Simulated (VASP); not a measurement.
# A slab model of Pb(111)

Wanted: what it costs to take an electron out of Pb(111), held as cut.

Method: PBE; plane waves and PAW (Pb), in VASP 6.6.1.

## Step 1: The starting structure

The cell holds 6 atoms: 6 Pb. Its edges and angles: a = 3.500 Å, b = 3.500 Å, c = 32.289 Å, α = 90.0°, β = 90.0°, γ = 60.0°. Vacuum lies along c.

Structure file:

```xyz
6
Lattice="3.5002 0.0000 0.0000 1.7501 3.0312 0.0000 0.0000 0.0000 32.2894" Properties=species:S:1:pos:R:3
Pb    1.7501    1.0104    9.0000
Pb    3.5002    2.0208   11.8579
Pb    0.0000    0.0000   14.7158
Pb    1.7501    1.0104   17.5737
Pb    3.5002    2.0208   20.4315
Pb    0.0000    0.0000   23.2894
```

## Step 2: Potential and states of the slab

A static run writes the electrostatic potential without exchange and correlation (LVHAR), which is flat in the vacuum and gives the level to count from. The dipole correction cancels the field that unlike faces would set up across the vacuum.

The input, INCAR:

```
SYSTEM = Pb
PREC = Normal
ENCUT = 300
EDIFF = 1E-06
NELM = 120
ISMEAR = -1
SIGMA = 0.1
LREAL = .FALSE.
ALGO = Fast
GGA = PE
NBANDS = 28
LORBIT = 11
LWAVE = .FALSE.
LCHARG = .TRUE.
IDIPOL = 3
LDIPOL = .TRUE.
DIPOL = 0.5 0.5 0.5
LVHAR = .TRUE.
LVACPOTAV = .TRUE.
LELF = .TRUE.
NEDOS = 1500
```

The input, POSCAR:

```
Pb
1.0
    3.5001785669      0.0000000000      0.0000000000
    1.7500892834      3.0312435567      0.0000000000
    0.0000000000      0.0000000000     32.2894191624
Pb
6
Direct
    0.3333333333      0.3333333333      0.2787290770
    0.6666666667      0.6666666667      0.3672374462
    0.0000000000      0.0000000000      0.4557458154
    0.3333333333      0.3333333333      0.5442541846
    0.6666666667      0.6666666667      0.6327625538
    0.0000000000      0.0000000000      0.7212709230
```

The input, KPOINTS:

```
Automatic mesh
0
Gamma
18 18 1
0 0 0
```

The input, KPOINTS_OPT:

```
Line mode
14
Line-mode
Reciprocal
  0.00000000   0.00000000   0.00000000 GAMMA
  0.00000000  -0.50000000   0.00000000 M

  0.00000000  -0.50000000   0.00000000 M
  0.33333333  -0.33333333   0.00000000 K

  0.33333333  -0.33333333   0.00000000 K
  0.00000000   0.00000000   0.00000000 GAMMA
```

The projector-augmented-wave data sets are Pb (PBE family, release 64).

Run with:

```
$ mpirun -np 2 vasp_std
```

The log of the run:

```text
[banner, memory and clock lines left out]
running    2 mpi-ranks, on    1 nodes
 distrk:  each k-point on    2 cores,    1 groups
 distr:  one band on    1 cores,    2 groups

 POSCAR found type information on POSCAR Pb
 POSCAR found :  1 types and       6 ions
 LDA part: xc-table for (Slater+PW92), standard interpolation
 POSCAR, INCAR and KPOINTS ok, starting setup
 FFT: planning ... GRIDC
 FFT: planning ... GRID_SOFT
 FFT: planning ... GRID
 WAVECAR not read
 entering main loop
       N       E                     dE             d eps       ncg     rms          rms(c)
DAV:   1     0.905768742955E+02    0.90577E+02   -0.49845E+03  2088   0.392E+02
DAV:   2    -0.103751133110E+02   -0.10095E+03   -0.95554E+02  2788   0.850E+01
DAV:   3    -0.207882267987E+02   -0.10413E+02   -0.10258E+02  2644   0.310E+01
DAV:   4    -0.212103482014E+02   -0.42212E+00   -0.42192E+00  2836   0.631E+00
DAV:   5    -0.212171391369E+02   -0.67909E-02   -0.67908E-02  2724   0.920E-01    0.114E+01
RMM:   6    -0.211951775323E+02    0.21962E-01   -0.28993E-02  2434   0.457E-01    0.680E+00
RMM:   7    -0.226353309126E+02   -0.14402E+01   -0.17143E-01  2932   0.903E-01    0.490E+00
RMM:   8    -0.210811046327E+02    0.15542E+01   -0.61518E-02  2814   0.628E-01    0.554E-01
RMM:   9    -0.210795078321E+02    0.15968E-02   -0.72269E-03  2718   0.271E-01    0.413E-01
RMM:  10    -0.210777699448E+02    0.17379E-02   -0.13538E-03  2590   0.120E-01    0.144E-01
RMM:  11    -0.210780184755E+02   -0.24853E-03   -0.24286E-04  2740   0.529E-02    0.431E-02
RMM:  12    -0.210780651340E+02   -0.46659E-04   -0.19869E-04  2580   0.328E-02    0.321E-02
RMM:  13    -0.210781493456E+02   -0.84212E-04   -0.68005E-05  2646   0.194E-02    0.237E-02
RMM:  14    -0.210783417584E+02   -0.19241E-03   -0.24989E-05  2661   0.131E-02    0.487E-03
RMM:  15    -0.210783948847E+02   -0.53126E-04   -0.68278E-06  2532   0.657E-03    0.340E-03
RMM:  16    -0.210784606985E+02   -0.65814E-04   -0.75156E-06  2477   0.540E-03    0.385E-03
RMM:  17    -0.210784689176E+02   -0.82192E-05   -0.11248E-06  2239   0.219E-03    0.155E-03
RMM:  18    -0.210784812575E+02   -0.12340E-04   -0.93446E-07  2136   0.146E-03    0.227E-03
RMM:  19    -0.210784839843E+02   -0.27268E-05   -0.19773E-07  1793   0.853E-04    0.637E-04
RMM:  20    -0.210784911125E+02   -0.71282E-05   -0.12655E-07  1757   0.804E-04    0.220E-04
RMM:  21    -0.210784950227E+02   -0.39101E-05   -0.45774E-08  1599   0.689E-04    0.233E-04
RMM:  22    -0.210784968009E+02   -0.17782E-05   -0.63538E-08  1587   0.699E-04    0.125E-04
RMM:  23    -0.210784969373E+02   -0.13643E-06   -0.71814E-09  1279   0.591E-04
|                                                                             |
|           W    W    AA    RRRRR   N    N  II  N    N   GGGG   !!!           |
|           W    W   A  A   R    R  NN   N  II  NN   N  G    G  !!!           |
|           W    W  A    A  R    R  N N  N  II  N N  N  G       !!!           |
|           W WW W  AAAAAA  RRRRR   N  N N  II  N  N N  G  GGG   !            |
|           WW  WW  A    A  R   R   N   NN  II  N   NN  G    G                |
|           W    W  A    A  R    R  N    N  II  N    N   GGGG   !!!           |
|                                                                             |
|     Did not find any points to average over, which means that no vacuum     |
|     field-free region was found. Please increase the size of  your cell     |
|     in the dimension of the dipole correction to obtain accurate            |
|     workfunction values.                                                    |
|                                                                             |

   1 F= -.21078497E+02 E0= -.21021636E+02  d E =-.113722E+00
 Start KPOINTS_OPT (optional k-point list driver)
k-point batch [1-37\42]
       N       E                     dE             ncg
DAV:   1     0.459259301669E+03   -0.16768E+05     2072
DAV:   2    -0.322161910313E+04   -0.36809E+04     2832
DAV:   3    -0.360402345131E+04   -0.38240E+03     2580
DAV:   4    -0.361755046405E+04   -0.13527E+02     2732
DAV:   5    -0.361781300617E+04   -0.26254E+00     2628
DAV:   6    -0.361782341990E+04   -0.10414E-01     2792
DAV:   7    -0.361782375535E+04   -0.33545E-03     2632
DAV:   8    -0.361782376977E+04   -0.14421E-04     2304
DAV:   9    -0.361782377038E+04   -0.60235E-06     1672
k-point batch [38-42\42]
       N       E                     dE             ncg
DAV:   1     0.172097475807E+05   -0.26941E+03      280
DAV:   2     0.168617867140E+05   -0.34796E+03      364
DAV:   3     0.168147795477E+05   -0.47007E+02      368
DAV:   4     0.168126705267E+05   -0.21090E+01      444
DAV:   5     0.168126475688E+05   -0.22958E-01      400
DAV:   6     0.168126463102E+05   -0.12587E-02      428
DAV:   7     0.168126462958E+05   -0.14351E-04      388
DAV:   8     0.168126462953E+05   -0.53646E-06      368
```

Wall time 52 s (2 MPI ranks of Intel Xeon 6975P-C (Granite Rapids), shared host); peak memory 0.44 GiB.

Lines that name or quote the potential files are left out of all logs, and their timing lines are given in words.

OUTCAR, selected parts (step 2):

```text
ion  position               nearest neighbor table
   1  0.333  0.333  0.279-   2 3.50   2 3.50   2 3.50
   2  0.667  0.667  0.367-   3 3.50   1 3.50   1 3.50   3 3.50   3 3.50   1 3.50
   3  0.000  0.000  0.456-   2 3.50   4 3.50   2 3.50   4 3.50   2 3.50   4 3.50
   4  0.333  0.333  0.544-   3 3.50   5 3.50   5 3.50   3 3.50   3 3.50   5 3.50
   5  0.667  0.667  0.633-   6 3.50   4 3.50   4 3.50   6 3.50   6 3.50   4 3.50
   6  0.000  0.000  0.721-   5 3.50   5 3.50   5 3.50

  LATTYP: Found a hexagonal cell.
 ALAT       =     3.5001785669
 C/A-ratio  =     9.2250776769

 Subroutine GETGRP returns: Found 12 space group operations
 (whereof  6 operations were pure point group operations)

The static configuration has the point symmetry C_3v.
 The point group associated with its full space group is D_3d.

 Found     37 irreducible k-points:

   k-points           NKPTS =     37   k-points in BZ     NKDIM =     37   number of bands    NBANDS=     28

   dimension x,y,z NGX =    16 NGY =   16 NGZ =  140
   dimension x,y,z NGXF=    32 NGYF=   32 NGZF=  280

   ENCUT  =  300.0 eV  22.05 Ry    4.70 a.u.   4.94  4.94 45.60*2*pi/ulx,y,z

   NELECT =      24.0000    total number of electrons

 k-points in reciprocal lattice and weights: Automatic mesh
   0.00000000  0.00000000  0.00000000       0.003
   0.05555556 -0.00000000  0.00000000       0.019
   0.11111111 -0.00000000  0.00000000       0.019
   0.16666667 -0.00000000  0.00000000       0.019
   0.22222222 -0.00000000  0.00000000       0.019
   0.27777778 -0.00000000  0.00000000       0.019
   0.33333333 -0.00000000  0.00000000       0.019
   0.38888889 -0.00000000  0.00000000       0.019
   0.44444444 -0.00000000  0.00000000       0.019
[...]
-0.38888889  0.27777778  0.00000000       0.037
  -0.33333333  0.33333333  0.00000000       0.006

 dipolmoment           0.000000      0.000000      0.000001 electrons x Angstroem

 average (electrostatic) potential at core
       1 -46.8395       2 -46.7721       3 -46.8234       4 -46.8234       5 -46.7720
       6 -46.8394

 E-fermi :   0.9016

 k-point     1 :       0.0000    0.0000    0.0000
  band No.  band energies     occupation
    ...
      5      -8.3169      2.00000
      6      -7.5991      2.00000
      7      -2.8801      2.00000
      8      -1.6860      2.00000
      9      -0.0732      1.99988
     10       1.7570      0.00039
     11       3.4736      0.00000
     12       4.3800      0.00000
     13       4.6314      0.00000
     14       5.5621      0.00000
    ...

 k-point     2 :       0.0556   -0.0000    0.0000
  band No.  band energies     occupation
    ...
      5      -8.2688      2.00000
      6      -7.5544      2.00000
      7      -2.8212      2.00000
      8      -1.6328      2.00000
      9      -0.0282      1.99982
     10       1.7917      0.00027
     11       3.5043      0.00000
     12       4.4218      0.00000
     13       4.6727      0.00000
     14       5.5921      0.00000
    ...

 k-point     3 :       0.1111   -0.0000    0.0000
  band No.  band energies     occupation
    ...
      5      -8.1253      2.00000
      6      -7.4216      2.00000
      7      -2.6459      2.00000
      8      -1.4756      2.00000
      9       0.1012      1.99933
     10       1.8812      0.00011
     11       3.5596      0.00000
     12       4.4950      0.00000
     13       4.5179      0.00000
     14       4.7493      0.00000
    ...

  Total        1.1345239      1.1345239      1.2855600     -0.0000000      0.0000000     -0.0000000
  in kB        5.3058254      5.3058254      6.0121756     -0.0000000      0.0000000     -0.0000000
  external PRESSURE =       5.5412755 kB  Pullay stress =       0.0000000 kB

  energy-cutoff  :      300.00
  volume of cell :      342.59
      direct lattice vectors                 reciprocal lattice vectors
     3.500178567  0.000000000  0.000000000     0.285699710 -0.164948804  0.000000000
     1.750089283  3.031243557  0.000000000     0.000000000  0.329897608  0.000000000
     0.000000000  0.000000000 32.289419162     0.000000000  0.000000000  0.030969897

 POSITION                                       TOTAL-FORCE (eV/Angst)
 -----------------------------------------------------------------------------------
      1.75009      1.01041      9.00000         0.000000      0.000000      0.048698
      3.50018      2.02083     11.85788         0.000000      0.000000     -0.235702
      0.00000      0.00000     14.71577        -0.000000     -0.000000      0.019363
      1.75009      1.01041     17.57365         0.000000      0.000000     -0.019363
      3.50018      2.02083     20.43154         0.000000     -0.000000      0.235702
      0.00000      0.00000     23.28942        -0.000000     -0.000000     -0.048698
 -----------------------------------------------------------------------------------
    total drift:                                0.000000      0.000000      0.000017

  FREE ENERGIE OF THE ION-ELECTRON SYSTEM (eV)
  ---------------------------------------------------
  free  energy   TOTEN  =       -21.0784969373 eV

  energy  without entropy=      -20.9647745619  energy(sigma->0) =      -21.02163575

 vacuum level on the upper side and lower side of the slab         4.664         4.664

 total charge
# of ion       s       p       d       tot
------------------------------------------
    1        1.729   1.273   0.053   3.055
    2        1.743   1.327   0.074   3.144
    3        1.738   1.330   0.073   3.142
    4        1.738   1.330   0.073   3.142
    5        1.743   1.327   0.074   3.144
    6        1.729   1.273   0.053   3.055
--------------------------------------------------
tot         10.420   7.860   0.401  18.681

[... 3 further parts left out ...]
```

The data set Pb keeps the semicore shell frozen, which is cheaper and a little less accurate.

This step gave:

```yaml
electronic_cycles: 23
electrons: 24
free_energy_toten: -21.08 eV
energy_at_zero_smearing: -21.02 eV
fermi_energy: 0.9016 eV
labelled_metallic_from_the_levels_on_this_mesh: yes
dos_at_the_fermi_level_one_point_of_the_energy_grid: 3.599 states/eV/cell
dipole_moment: 0, 0, 1.00e-6 e·Å
vacuum_levels: 4.664, 4.664 eV
work_functions_of_the_upper_and_lower_face: 3.762, 3.762 eV
```

The electronic bands at the labelled points (eV, zero at the Fermi level; # counts the bands kept in this run):

```csv
point,#9,#10,#11,#12,#13,#14,#15,#16
Γ,-0.97,0.86,2.57,3.48,3.73,4.66,4.96,5.66
0.46 of the way,-0.51,0.32,0.65,1.09,1.60,1.92,2.63,2.89
M,-3.03,-2.87,-2.42,-2.28,0.68,0.77,1.59,1.69
0.46 of the way,-2.69,-2.53,-2.17,-2.01,0.20,0.21,0.46,0.94
K,-2.48,-2.02,-2.02,-1.82,-1.21,-1.07,-1.07,-0.40
0.46 of the way,-0.93,-0.57,-0.17,-0.09,0.34,0.70,1.00,1.86
Γ,-0.97,0.86,2.57,3.48,3.73,4.66,4.96,5.66
```

The density of states has structure finer than the step of the table below, so its rows give means over 1 eV, whole bins alone (the curve runs from -12.0 to 7.93 eV). Peaks (eV: height): total -2.1: 5.05, 2.6: 5.62, 5.7: 6.07, 6.7: 4.52; Pb s -6.9: 3.59; Pb p -2.1: 3.12, -0.6: 2.12, 0.0: 2.15, 2.6: 3.26; Pb d 2.6: 0.403, 6.7: 0.794.

Means over bins of 0.070 eV. Table of density of states by energy, zero at the Fermi level; means over each step; values in states/eV/cell:

```csv
energy (eV),total,Pb s,Pb p,Pb d
-11,0.888,0.687,0.0326,2.4e-4
-10,1.59,1.21,0.0990,0.00403
-9,2.39,1.83,0.162,0.0136
-8,3.72,3.02,0.178,0.0326
-7,3.32,2.89,0.0757,0.0233
-6,0.0678,0.0612,4.8e-4,3.2e-4
-5,7.5e-4,0,4.5e-4,0
-4,0.498,0.00934,0.319,0.00422
-3,2.50,0.0807,1.58,0.0445
-2,4.38,0.265,2.68,0.102
-1,3.10,0.241,1.83,0.103
0,3.15,0.181,1.86,0.165
1,3.95,0.173,2.27,0.267
2,4.58,0.127,2.72,0.327
3,4.74,0.118,2.78,0.359
4,4.68,0.0804,2.46,0.342
5,4.69,0.0676,2.11,0.307
6,4.95,0.0853,1.50,0.614
7,2.90,0.0605,0.684,0.523
```

The planar average of the electrostatic potential oscillates, so the rows of the table below give means over windows of 2.88 Å about each position, cut where the curve ends. Its maxima inside the range that stand out by 2 % of the span (Å: eV): 10.4: 1.34, 13.3: 1.29, 16.1: 1.32, 19.0: 1.29, 21.9: 1.34. Its minima: 9.0: -10.6, 11.9: -10.6, 14.8: -10.6, 17.5: -10.6, 20.4: -10.6, 23.3: -10.6.

Zero at the Fermi level. Planar average of the electrostatic potential against height; means over each step:

height (Å), planar average of the electrostatic potential (eV) and a bar from the least value:
```
     1.44        3.8 ##############################
     4.32        3.8 ##############################
     7.20        1.1 #####################
    10.08       -5.0 
    12.96       -5.0 
    15.84       -5.1 
    18.72       -5.1 
    21.60       -5.0 
    24.48       -1.9 ###########
    27.36        3.7 ##############################
    30.24        3.8 ##############################
```

Density of states in the PAW spheres, an atom over height of the layer and energy from the Fermi level.

Ten even steps from '_' (0.000 states/eV) to '@' (0.657 states/eV), each cell a mean:
```
++==++++==++
**++****++**
**==++++==**
**==++++==**
++++====++++
****++++****
%%%%####%%%%
**%%%%%%%%**
==********==
::--====--::
..::::::::..
__........__
____________
____________
____________
____________
____________
____________
--========--
@@@@####@@@@
@@##%%%%##@@
@@%%%%%%%%@@
```
Columns: height of the layer (Å) from 9 to 23.3; rows upwards: energy from the Fermi level (eV) from -7.9 to 0.5.

Force by atom:

```csv
atom,x (eV/Å),y (eV/Å),z (eV/Å),size
Pb1,0.000,0.000,0.049,0.049
Pb2,0.000,0.000,-0.236,0.236
Pb3,0.000,0.000,0.019,0.019
Pb4,0.000,0.000,-0.019,0.019
Pb5,0.000,0.000,0.236,0.236
Pb6,0.000,0.000,-0.049,0.049
```

ELF in the ca plane at fractional y = 0.000, with atoms of Pb within 0.2 Å of it. It is the smooth field of the valence electrons, not physical close to the nuclei.

Ten even steps from '0' (0.00) to '9' (0.95), each cell a mean:
```
22258999997322222111122233468999998641000000
43247999985333443211234443357999997531000000
64224788753245776422467764335788765310000000
86322344432357887533578875323344432100000000
86322233322357888633588875322333322100000000
75323566642246777532477764324567654210000000
53236899874334554322345543346899986421000000
32258999986322332211123333358999998631000000
22369999997422221111112223469999999741000000
```
Columns run along c (16.0 Å, from fractional 0.38 to 0.88 of the cell), rows up along a (3.5 Å). Atoms in or near the plane, at fractional coordinates: Pb at (0.46, 0.00), Pb at (0.72, 0.00).

Valence density in the ca plane at fractional y = 0.000, with atoms of Pb within 0.2 Å of it. It is the smooth field of the valence electrons, not physical close to the nuclei.

Ten even steps from '0' (0.00 e/Å³) to '9' (0.23 e/Å³), each cell a mean:
```
33369964798533333222233333469745896200000000
54457999996444554322345544458999984100000000
75445789864446776533467765445789752100000000
86433455543357898644589986433455431000000000
87433344433357998654689986433444321000000000
86434577654356887544578875434677632100000000
64446899985445665433356654457999963100000000
43358987897434443322234444468877995200000000
33369943698533333221223333479634896200000000
```
Columns run along c (16.0 Å, from fractional 0.38 to 0.88 of the cell), rows up along a (3.5 Å). Atoms in or near the plane, at fractional coordinates: Pb at (0.46, 0.00), Pb at (0.72, 0.00).

Electrostatic potential energy in the ca plane at fractional y = 0.000, with atoms of Pb within 0.2 Å of it. With pseudopotentials it is smooth inside the atoms' cores, unlike the true potential.

Values in eV, 5 rows by 16 columns, each cell a mean:
```
  2  -8 -29 -18   2   2   3   3   2   2 -20 -28  -6   4   5   5
 -2   1 -10  -3   1  -8   0   0  -8   1  -3  -9   2   4   5   5
 -6   3   1   2  -1 -15  -2  -3 -15   0   2   1   3   4   5   5
  0  -1 -17  -7   1  -4   1   1  -4   2  -8 -16   0   4   5   5
  3 -10 -30 -20   2   2   3   3   3   2 -22 -30  -8   4   5   5
```
Columns run along c (16.0 Å, from fractional 0.38 to 0.88 of the cell; values clipped at the 3rd and 97th percentile), rows up along a (3.5 Å). Atoms in or near the plane, at fractional coordinates: Pb at (0.46, 0.00), Pb at (0.72, 0.00).

Only the dipole across the slab is computed (IDIPOL = 3); zeros along the plane are no results.

The density of states holds every band computed, so its fall toward the upper end of the range is no gap.

The map of layer states is cut here 0.5 eV above the Fermi level, so it leaves out the states above that.

The vacuum level lies 3.76 eV above the Fermi level at the upper face; both faces agree, as the slab has next to no dipole.

The program found no field-free point at its default tolerance, but its printed level agrees with the flat part of the planar average.

On this mesh the fine structure of the density of states is sampling noise, and high empty states may be cut by the number of bands.

[end of part 1 of 3]

[Lines on the potential files, build, host, timing and source positions are cut from VASP's logs without a mark.]

[Logs are printed without paths, hosts, clocks, repeated set-up lines and the standing remarks that a program may print on its own settings, such as how far it seeks lower states.]

[Hosts, paths, dates, database ids (printed as entryN), source tags and the programs' standing remarks are cut or masked in the printed files.]

[Runs that stopped without an error message from VASP are left out.]

[In band tables of VASP the shares of atoms and orbitals are scaled to a sum of 1 inside the atoms' spheres.]
